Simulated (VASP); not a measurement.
The system is MgO.

```xyz
2
Lattice="2.8499 0.0000 0.0000 -1.4249 2.4681 0.0000 0.0000 0.0000 2.7601" Properties=species:S:1:pos:R:3 pbc="T T T"
Mg    0.0000    0.0000    0.0000
O     0.0000    1.6454    1.3800
```

This cell differs from its parent crystal: strain -0.030 along x and y, +0.030 along z.

Base run:

| Property | Result |
| --- | --- |
| Program | VASP 6.6.1 |
| Functional | LDA |
| Potentials or basis | VASP PAW LDA potentials, release 64 (Mg, O) |
| Cutoff | 520 eV |
| k mesh | 9 × 9 × 8 |
| Occupations | gaussian, width 0.05 eV |
| Spin | no spin polarisation |

Its results: band gap on the k mesh 2.84 eV, indirect (least direct gap 3.25 eV); pressure -8.0 GPa.

Q: The run is repeated on the same cell with these changes: potentials or basis from VASP PAW LDA potentials, release 64 (Mg, O) to VASP PAW LDA potentials, release 64 (Mg_sv, O); cutoff from 520 eV to 600 eV; further incar settings from ALGO = Normal; EDIFF = 1e-07; NBANDS = 11 to ALGO = Normal; EDIFF = 1e-06; NBANDS = 15; valence electrons from 8 to 16. What comes out?

A: Band gap on the k mesh 2.86 eV, indirect (least direct gap 3.27 eV); pressure -6.3 GPa.

Caveats: the cutoff is under 1.25 times the usual one of these potentials, so pressure, stress and relaxed cells hold a basis-set (Pulay) error (some runs).

A k mesh can miss the band edges.

Checking the settings:

There is a fault in the input of one of the VASP runs behind these results (MgO, LDA, 9×9×8 mesh, Mg_sv). ENCUT = 600 eV leaves little margin over the default cutoff (ENMAX) of the Mg_sv potential. An incomplete basis shows most in the stress, where it acts as a false pressure (Pulay stress), and so also in a relaxed cell. The usual choice for stresses is about 1.3 times the largest ENMAX.

So the calculation was run again with this line in the INCAR, and nothing else changed:

```
ENCUT = 650
```

|  | first run | second run |
| --- | --- | --- |
| pressure (GPa) | -6.29 | -6.62 |
| gap on the k mesh (eV) | 2.86 | 2.86 |

With the change the pressure falls by 0.33 GPa. As far as this setting goes, the second run's values are the better ones. The other settings and the input cell are as before, and weren't tested.

Both runs used VASP 6.6.1, the later one in a build with local bug fixes that don't change this comparison. The second took 9 s on one core of an Intel Xeon Platinum 8259CL, on a shared host.

The runs were started with:

```sh
mpirun -np 1 vasp_std > vasp.out
```
